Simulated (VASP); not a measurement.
# Ge2As3 (P4/mmm) in VASP: further runs, part 2 of 2

VASP 6.6.1.

**4. Single point, PBE**

This run uses another cell than the first one, of 20.73 Å³/atom.

File INCAR:

```
SYSTEM = Ge2As3
PREC = Accurate
ENCUT = 520
EDIFF = 1E-6
ISMEAR = 0
SIGMA = 0.1
LREAL = .False.
LASPH = .True.
NELM = 80
ALGO = Normal
ISIF = 2
LWAVE = .False.
LCHARG = .False.
GGA = PE
NBANDS = 30
```

File KPOINTS:

```
Automatic mesh
0
Gamma
  6 6 2
  0 0 0
```

File POSCAR:

```
Ge2As3
1.0
    3.6852394575      0.0000000000      0.0000000000
    0.0000000000      3.6852394575      0.0000000000
    0.0000000000      0.0000000000      7.6323568258
Ge As
2 3
Direct
    0.0000000000      0.5000000000      0.5000000000
    0.5000000000      0.0000000000      0.5000000000
    0.5000000000      0.5000000000      0.0000000000
    0.0000000000      0.0000000000      0.8281746572
    0.0000000000      0.0000000000      0.1718253428
```

Potentials or basis: VASP PAW PBE potentials, release 64 (Ge_d, As).

Run with:

```sh
$ cat potpaw_PBE.64/Ge_d/POTCAR potpaw_PBE.64/As/POTCAR > POTCAR
$ mpirun -np 1 vasp_std > vasp.out
```

OUTCAR:

```text
SYSTEM = Ge2As3
   PREC = Accurate
   ENCUT = 520
   EDIFF = 1E-6
   ISMEAR = 0
   LREAL = .False.
   LASPH = .True.
   NELM = 80
   ISIF = 2
   GGA = PE

 ion  position               nearest neighbor table
   1  0.000  0.500  0.500-   2 2.61   2 2.61   2 2.61   2 2.61
   2  0.500  0.000  0.500-   1 2.61   1 2.61   1 2.61   1 2.61
   3  0.500  0.500  0.000-   4 2.92   5 2.92   4 2.92   5 2.92   4 2.92   5 2.92   4 2.92   5 2.92

   4  0.000  0.000  0.828-   5 2.62   3 2.92   3 2.92   3 2.92   3 2.92
   5  0.000  0.000  0.172-   4 2.62   3 2.92   3 2.92   3 2.92   3 2.92

  LATTYP: Found a simple tetragonal cell.
 ALAT       =     3.6852394575
 C/A-ratio  =     2.0710613011

  Lattice vectors:

 A1 = (   3.6852394575,   0.0000000000,   0.0000000000)
 A2 = (   0.0000000000,   3.6852394575,   0.0000000000)
 A3 = (   0.0000000000,   0.0000000000,   7.6323568258)

Analysis of symmetry for initial positions (statically):
=====================================================================
 Subroutine PRICEL returns:
 Original cell was already a primitive cell.

[... 172 lines left out ...]

 val. band max:        5.5791490422   @ k =   0.5000   0.0000   0.5000
 cond. band min:       5.7015778136   @ k =   0.1667   0.0000   0.0000
 fundamental gap:      0.1224287714
 Fermi energy:         5.6696539839

 k-point     1 :       0.0000    0.0000    0.0000
  band No.  band energies     occupation
      1     -19.3153      2.00000
      2     -19.2396      2.00000
      3     -19.2016      2.00000
      4     -19.1716      2.00000
      5     -19.1716      2.00000
      6     -19.0774      2.00000
[... 649 lines left out ...]
     29      11.4116      0.00000
     30      14.4546      0.00000

------------------------ aborting loop because EDIFF is reached ----------------------------------------

  FORCE on cell =-STRESS in cart. coord.  units (eV):
  Direction    XX          YY          ZZ          XY          YZ          ZX
  --------------------------------------------------------------------------------------
  -------------------------------------------------------------------------------------
  Total        0.0276170      0.0276170     -0.0227336      0.0000000      0.0000000      0.0000000
  in kB        0.4268707      0.4268707     -0.3513901      0.0000000      0.0000000      0.0000000
  external PRESSURE =       0.1674504 kB  Pullay stress =       0.0000000 kB

 VOLUME and BASIS-vectors are now :
 -----------------------------------------------------------------------------
  energy-cutoff  :      520.00
  volume of cell :      103.65
      direct lattice vectors                 reciprocal lattice vectors
     3.685239457  0.000000000  0.000000000     0.271352788  0.000000000  0.000000000
     0.000000000  3.685239457  0.000000000     0.000000000  0.271352788  0.000000000
     0.000000000  0.000000000  7.632356826     0.000000000  0.000000000  0.131021128

 POSITION                                       TOTAL-FORCE (eV/Angst)
 -----------------------------------------------------------------------------------
      0.00000      1.84262      3.81618         0.000000      0.000000      0.000000
      1.84262      0.00000      3.81618         0.000000      0.000000      0.000000
      1.84262      1.84262      0.00000         0.000000      0.000000      0.000000
      0.00000      0.00000      6.32092        -0.000000     -0.000000     -0.003556
      0.00000      0.00000      1.31143         0.000000      0.000000      0.003556
 -----------------------------------------------------------------------------------
    total drift:                                0.000000      0.000000      0.000000

  FREE ENERGIE OF THE ION-ELECTRON SYSTEM (eV)
  ---------------------------------------------------
  free  energy   TOTEN  =       -21.1656686134 eV

  energy  without entropy=      -21.1533837944  energy(sigma->0) =      -21.15952620
```

OSZICAR:

```text
N       E                     dE             d eps       ncg     rms          rms(c)
DAV:   1     0.359878648031E+03    0.35988E+03   -0.20128E+04  1480   0.282E+03
DAV:   2     0.369394762036E+02   -0.32294E+03   -0.31075E+03  1232   0.729E+02
DAV:   3    -0.185505537747E+02   -0.55490E+02   -0.54119E+02  1400   0.158E+02
DAV:   4    -0.212471111385E+02   -0.26966E+01   -0.26839E+01  1386   0.395E+01
DAV:   5    -0.213005152820E+02   -0.53404E-01   -0.53357E-01  1352   0.640E+00    0.395E+00
DAV:   6    -0.211955651120E+02    0.10495E+00   -0.40250E-01  1508   0.290E+00    0.229E+00
DAV:   7    -0.211692869252E+02    0.26278E-01   -0.10399E-01  1442   0.225E+00    0.139E+00
DAV:   8    -0.211659167214E+02    0.33702E-02   -0.37838E-02  1420   0.136E+00    0.150E-01
DAV:   9    -0.211657208817E+02    0.19584E-03   -0.74810E-03  1482   0.815E-01    0.960E-02
DAV:  10    -0.211656410085E+02    0.79873E-04   -0.72018E-04  1386   0.133E-01    0.504E-02
DAV:  11    -0.211656662355E+02   -0.25227E-04   -0.11334E-04  1320   0.682E-02    0.138E-02
DAV:  12    -0.211656697790E+02   -0.35435E-05   -0.18135E-05  1522   0.336E-02    0.588E-03
DAV:  13    -0.211656685989E+02    0.11801E-05   -0.36418E-06  1152   0.112E-02    0.289E-03
DAV:  14    -0.211656686134E+02   -0.14486E-07   -0.71844E-07   756   0.731E-03
   1 F= -.21165669E+02 E0= -.21159526E+02  d E =-.122848E-01
```

Run time: 32 s. Hardware: 1 thread of AMD EPYC 9R45 (Zen 5), shared host; peak memory 0.19 GiB.

What came out:

* Free energy: -21.1657 eV
* Pressure: 0.0 GPa
* Largest force: 0.004 eV/Å
* Band gap on the k mesh: zero (an odd number of electrons rules out a gap without spin polarisation)

Forces on the atoms (eV/Å):
```
Ge   0.000  0.000  0.000
Ge   0.000  0.000  0.000
As   0.000  0.000  0.000
As   0.000  0.000 -0.004
As   0.000  0.000  0.004
```

Caveat: the k points lie up to 0.41 Å⁻¹ apart, too coarse for converged energies and pressures of a metal.

**5. Relaxation of cell and atoms, PBE**

This run uses another cell than the first one, of 25.40 Å³/atom.

File INCAR:

```
ALGO = Normal
EDIFF = 1E-6
EDIFFG = -0.04
ENCUT = 600
GGA = PE
IBRION = 2
ISIF = 3
ISMEAR = 0
LASPH = True
LCHARG = False
LREAL = False
LWAVE = False
NELM = 100
NSW = 90
PREC = Accurate
SIGMA = 0.1
```

File KPOINTS:

```
k-points
0
Gamma
  4 4 2
```

File POSCAR:

```
Ge2As3
1.0
    3.8732454400      0.0000000000      0.0000000000
    0.0000000000      3.8732454400      0.0000000000
    0.0000000000      0.0000000000      8.4663975200
Ge As
2 3
Direct
    0.0000000000      0.5000000000      0.5000000000
    0.5000000000      0.0000000000      0.5000000000
    0.5000000000      0.5000000000      0.0000000000
    0.0000000000      0.0000000000      0.8420230200
    0.0000000000      0.0000000000      0.1579769800
```

Run with:

```sh
$ cat potpaw_PBE.64/Ge_d/POTCAR potpaw_PBE.64/As/POTCAR > POTCAR
$ mpirun -np 1 vasp_std > vasp.out
```

Run time: 2.1 min. Hardware: 1 thread of AMD EPYC 9R45 (Zen 5), shared host; peak memory 0.25 GiB.

The run converged. Its results:

```yaml
Free_energy: -21.1525 eV
Relaxed_volume: 21.04 Å³/atom
Relaxed_cell: a = 3.689 Å, b = 3.689 Å, c = 7.728 Å, α = 90.00°, β = 90.00°, γ = 90.00°
Space_group_after_relaxing_to_0.1_Å: P4/mmm (No. 123)
Energy_gained_by_relaxing: 126.1 meV/atom
Ionic_steps: 7
Pressure_after_relaxing: -0.2 GPa
Largest_force_after_relaxing: 0.021 eV/Å
```

Forces on the atoms (eV/Å):
```
Ge   0.000  0.000  0.000
Ge   0.000  0.000  0.000
As   0.000  0.000  0.000
As   0.000  0.000  0.021
As   0.000  0.000 -0.021
```

Stress tensor (GPa, compression positive):
```
-0.28  0.00  0.00
 0.00 -0.28  0.00
 0.00  0.00 -0.11
```

The path:
```csv
step,energy change (eV),largest force (eV/Å),pressure (GPa),volume (Å³)
1,0.0000,0.6530,-7.94,127.01
2,-0.5449,0.7750,1.70,105.25
3,-0.5621,0.4919,-0.22,108.08
4,-0.5910,0.3833,-0.31,107.04
5,-0.6298,0.0416,0.40,103.94
6,-0.6302,0.0037,0.32,104.26
7,-0.6305,0.0206,-0.23,105.19
```

Final structure:
```yaml
crystal:
  lattice:
    - [3.68948, 0.00000, 0.00000]
    - [0.00000, 3.68948, 0.00000]
    - [0.00000, 0.00000, 7.72791]
  atoms:
    - { symbol: Ge, position: [0.00000, 0.50000, 0.50000] }
    - { symbol: Ge, position: [0.50000, 0.00000, 0.50000] }
    - { symbol: As, position: [0.50000, 0.50000, 0.00000] }
    - { symbol: As, position: [0.00000, 0.00000, 0.83488] }
    - { symbol: As, position: [0.00000, 0.00000, 0.16512] }
```

Levels at points of the mesh, in eV from the Fermi level:
```csv
k point,band 17,band 18,band 19,band 20,band 21,band 22,band 23,band 24,band 25
"(0.00, 0.00, 0.00)",-2.93,-2.70,-2.66,-1.60,-1.60,-0.08,0.61,0.61,3.36
"(0.50, 0.00, 0.00)",-2.86,-0.93,-0.86,-0.77,-0.09,0.18,0.65,1.31,1.38
"(0.50, 0.50, 0.00)",-5.68,-5.68,-5.04,-2.88,-2.88,-1.44,-1.03,1.66,2.30
"(0.00, 0.00, 0.50)",-2.93,-2.70,-2.08,-2.08,-0.50,1.25,1.27,1.27,2.87
"(0.50, 0.00, 0.50)",-3.93,-2.56,-0.70,-0.06,0.13,0.23,1.31,1.35,1.83
"(0.50, 0.50, 0.50)",-6.03,-5.11,-4.89,-3.09,-1.53,-1.53,-1.14,-0.29,-0.29
```

Caveat: the k points lie up to 0.43 Å⁻¹ apart in the final cell; the volume moved by over 15 % at a fixed basis, so the end points are rough; the highest band isn't always empty, so the run may have too few bands.

**6. The runs side by side**

```csv
task,cell,k mesh,cutoff (eV),gap on the mesh (eV),pressure (GPa),largest force (eV/Å)
single point,"a = 3.682, b = 3.682, c = 7.716 Å, 5 atoms, atomic positions A",4 × 4 × 2,520,none,0.1,0.02
single point,"a = 3.873, b = 3.873, c = 8.466 Å, 5 atoms, atomic positions B",4 × 4 × 2,520,none,-8.0,0.65
single point,"a = 3.685, b = 3.685, c = 7.632 Å, 5 atoms, atomic positions C",6 × 6 × 2,520,none,0.0,-
relaxation of cell and atoms,"relaxed from a = 3.873, b = 3.873, c = 8.466 Å, 5 atoms, atomic positions B",4 × 4 × 2,600,-,-0.2,0.02
```

Alike in all rows: level PBE; potentials or basis VASP PAW PBE potentials, release 64 (Ge_d, As); no spin polarisation; smearing gaussian 0.1 eV.

Caveats: all runs use coarse meshes; the volume moved by over 15 % at a fixed basis, so the end points are rough (at least some runs); the highest band isn't always empty, so the run may have too few bands (at least some runs).

Total energies depend on the potentials used, so only differences within one code and one set of settings carry meaning.

The gap in the log of VASP goes by the Fermi energy; the results here count the filled bands.

Follow-up:

There is a warning in the output of one of the VASP runs behind these results (Ge2As3, PBE, 4×4×2 mesh):

```
Your highest band is occupied at some k-points! Unless you are
performing a calculation for an insulator or semiconductor, without
unoccupied bands, you have included TOO FEW BANDS!! Please increase
the parameter NBANDS in file INCAR to ensure that the highest band
is unoccupied at all k-points. It is always recommended to include
a few unoccupied bands to accelerate the convergence of
molecular-dynamics runs (even for insulators or semiconductors),
since the presence of unoccupied bands improves wavefunction
prediction and helps to suppress 'band-crossings'.
```

With 25 bands the highest one wasn't always empty. A run without an empty band can't tell whether further states should be occupied, and if they should, its results are off.

So the calculation was run again with this line in the INCAR, all else as before:

```
NBANDS = 35
```

The warning no longer appears.

|  | first run | second run |
| --- | --- | --- |
| energy per atom, σ → 0 (eV) | -4.2285 | -4.2286 |
| relaxed volume per atom (Å³) | 21.04 | 20.94 |
| relaxed length of the first cell vector (Å) | 3.689 | 3.681 |
| relaxed length of the third cell vector (Å) | 7.728 | 7.728 |

Here the values hardly move, which could only be known by checking.

Both runs used VASP 6.6.1, the later one in a build with local bug fixes. The second took 203 s on one core of an Intel Xeon 6975P-C, on a shared host.
